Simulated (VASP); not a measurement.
Wanted: the native input for a VASP 6.6.1 run.

```
Task                   : relaxation of cell and atoms
Functional             : PBE
Potentials or basis    : VASP PAW PBE potentials, release 64 (Mg_sv, O)
Cutoff                 : 600 eV
k mesh                 : 6 × 6 × 6
Occupations            : gaussian, width 0.1 eV
Spin                   : no spin polarisation
Dipole correction      : no
Further INCAR settings : ALGO = Normal; EDIFF = 1e-07; IBRION = 2; EDIFFG = -0.04; NSW = 90; ISIF = 3
```

The structure of MgO lies in POSCAR:

```
MgO
1.0
    1.5430066409     -4.0653551694      0.0000000000
    1.5430066409      4.0653551694      0.0000000000
    0.0000000000      0.0000000000      3.0728952657
Mg O
2 2
Direct
    0.3544000000      0.6456000000      0.7500000000
    0.6456000000      0.3544000000      0.2500000000
    0.0776000000      0.9224000000      0.7500000000
    0.9224000000      0.0776000000      0.2500000000
```

The input as run:

INCAR

```
SYSTEM = MgO
PREC = Accurate
ENCUT = 600
EDIFF = 1E-7
ISMEAR = 0
SIGMA = 0.1
LREAL = .FALSE.
LASPH = .TRUE.
NELM = 120
ALGO = Normal
ISIF = 3
LWAVE = .FALSE.
LCHARG = .FALSE.
GGA = PE
IBRION = 2
NSW = 90
EDIFFG = -0.04
GGA_COMPAT = .FALSE.
NELMIN = 4
```

KPOINTS

```
regular mesh
0
G
  6 6 6
  0 0 0
```

Potentials or basis: VASP PAW PBE potentials, release 64 (Mg_sv, O).

Command:

```console
$ cat potpaw_PBE.64/Mg_sv/POTCAR potpaw_PBE.64/O/POTCAR > POTCAR
$ mpirun -np 1 vasp_std > vasp.out
```

It gave:

```json
{
 "Relaxed volume": "10.19 Å³/atom",
 "Relaxed cell": "a = 4.994 Å, b = 4.994 Å, c = 2.977 Å, α = 90.00°, β = 90.00°, γ = 146.69°",
 "Space group after relaxing (to 0.1 Å)": "Cmcm (No. 63)",
 "Energy gained by relaxing": "1186.4 meV/atom",
 "Ionic steps": "15",
 "Pressure after relaxing": "-0.2 GPa",
 "Largest force after relaxing": "0.013 eV/Å",
 "Band gap on the k mesh": "3.22 eV (least direct gap 3.25 eV)"
}
```

Caveat: the cutoff is under 1.25 times the usual one of these potentials, so pressure, stress and relaxed cells hold a basis-set (Pulay) error.

Run time: 8.9 min on 1 thread of Intel(R) Xeon(R) Platinum 8488C (Sapphire Rapids), on a shared host, peak memory 0.2 GiB.

Checking the settings:

There is a fault in the input of the VASP run above. ENCUT = 600 eV leaves little margin over the default cutoff (ENMAX) of the Mg_sv potential. An incomplete basis shows most in the stress, where it acts as a false pressure (Pulay stress), and so also in a relaxed cell. The usual choice for stresses is about 1.3 times the largest ENMAX.

So the calculation was run again with this line in the INCAR, all else as before:

```
ENCUT = 650
```

|  | first run | second run |
| --- | --- | --- |
| relaxed volume per atom (Å³) | 10.19 | 10.41 |
| relaxed length of the first cell vector (Å) | 4.994 | 5.126 |
| relaxed length of the third cell vector (Å) | 2.977 | 2.954 |
| gap on the k mesh (eV) | 3.22 | 3.20 |

With the change the relaxed volume per atom grows by 0.22 Å³ (2.2 %). As far as this setting goes, the second run's values are the better ones. But the second run ends far from its input cell, whose plane waves it kept, so it should be relaxed again from there. The other settings and the input cell are as before, and weren't tested.

Both runs used VASP 6.6.1, the later one in a build with local bug fixes that don't change this comparison. The second took 298 s on one core of an Intel Xeon 6975P-C, on a shared host.
